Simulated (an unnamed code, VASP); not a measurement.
**One calculation of Si3Ge, two programs**

INCAR

```
SYSTEM = Si3Ge
ALGO = Normal
EDIFF = 1E-6
EDIFFG = -0.04
ENCUT = 600
GGA = PE
IBRION = 2
ISIF = 3
ISMEAR = 0
LASPH = .True.
LCHARG = .False.
LREAL = .False.
LWAVE = .False.
NELM = 80
NSW = 90
PREC = Accurate
SIGMA = 0.1
```

Contents of KPOINTS:

```
k-points
0
Gamma
  6 6 6
  0 0 0
```

Contents of POSCAR:

```
Si3Ge
1.0
    1.4206109000      0.8201900800      9.2793915200
   -1.4206109000      0.8201900800      9.2793915200
    0.0000000000     -1.6403801700      9.2793915200
Si Ge
3 1
Direct
    0.0000000000      0.0000000000      0.0000000000
    0.2500000000      0.2500000000      0.2500000000
    0.7500000000      0.7500000000      0.7500000000
    0.5000000000      0.5000000000      0.5000000000
```

Input for the unnamed code:

```yaml
crystal:
  lattice:
    - [1.4206109, 0.82019008, 9.27939152]
    - [-1.4206109, 0.82019008, 9.27939152]
    - [0.0, -1.64038017, 9.27939152]
  atoms:
    - { symbol: Si, position: [0.0, 0.0, 0.0] }
    - { symbol: Si, position: [0.25, 0.25, 0.25] }
    - { symbol: Si, position: [0.75, 0.75, 0.75] }
    - { symbol: Ge, position: [0.5, 0.5, 0.5] }
basis:
  ecutwfc: 420
kpoints:
  mp_grid: { grid: [6, 6, 6] }
hamiltonian:
  xc: pbe
scf:
  occupations: { method: gaussian, width: 0.1 }
  lower_state_search: "off"
output:
  forces: true
  stress: true
  eigenvalues: true
relax:
  adjacent_minimum: "off"
  f_tol: 0.04
  max_steps: 70
  cell: { stress_tol: 0.4 }
```

Alike in both runs: task relaxation of cell and atoms; functional PBE; k mesh 6 × 6 × 6; occupations gaussian, width 0.1 eV; no spin polarisation.

|  | VASP | unnamed code |
| --- | --- | --- |
| version | VASP 6.6.1 | unnamed code |
| potentials or method | VASP PAW PBE potentials, release 64 (Si, Ge_d), cutoff 600 eV | scalar-relativistic, plane waves, PAW |
| valence electrons in the cell | 26 | 26 |

```csv
,VASP,unnamed code,unnamed code less VASP
"gap on the k mesh at the Fermi level, each at its own relaxed structure (eV)",none,none,-
relaxed volume (Å³/atom),16.14,16.50,+0.364
relaxed length of the cell vector where the two differ most in proportion (Å),10.043,10.818,+0.7758
```

A gap of «none» marks a metal or a gap that the smearing closes. One of these differences is far larger than is usual between the two programs; its cause wasn't traced.

The k mesh is coarse, so the values compare programs but aren't converged. Noted on VASP's run: too few bands were computed for a metal, which may touch its energy and stress.

Cost of the runs:

|  | unnamed code | VASP |
| --- | --- | --- |
| wall time | 27 s | not given |
| run on | 1 thread | 1 core |
| processor | Intel Xeon Platinum 8259CL (Skylake/Cascade Lake) | Intel Xeon 6975P-C (Granite Rapids) |
| launch command | `dft run input.yaml --threads 1 --pin off --max-ram 2560MiB --backend cpu --events-out ev --progress --plain --runs-dir out` | `mpirun -np 1 vasp_std > vasp.out` |

Each run was timed once on a host shared with other jobs, which can slow it. The unnamed code's time covers its whole relaxation, of 10 steps. The unnamed code was a development build.

Follow-up:

There is a warning in the output of the VASP run above:

```
Your highest band is occupied at some k-points! Unless you are
performing a calculation for an insulator or semiconductor, without
unoccupied bands, you have included TOO FEW BANDS!! Please increase
the parameter NBANDS in file INCAR to ensure that the highest band
is unoccupied at all k-points. It is always recommended to include
a few unoccupied bands to accelerate the convergence of
molecular-dynamics runs (even for insulators or semiconductors),
since the presence of unoccupied bands improves wavefunction
prediction and helps to suppress 'band-crossings'.
```

With 17 bands the highest one wasn't always empty. A run without an empty band can't tell whether further states should be occupied, and if they should, its results are off.

So the calculation was run again with this line in the INCAR, all else as before:

```
NBANDS = 24
```

The warning no longer appears.

|  | first run | second run |
| --- | --- | --- |
| relaxed volume per atom (Å³) | 16.14 | 16.12 |
| relaxed length of the first cell vector (Å) | 10.043 | 10.042 |

Here the values hardly move, which could only be known by checking.

Both runs used VASP 6.6.1, the later one in a build with local bug fixes.
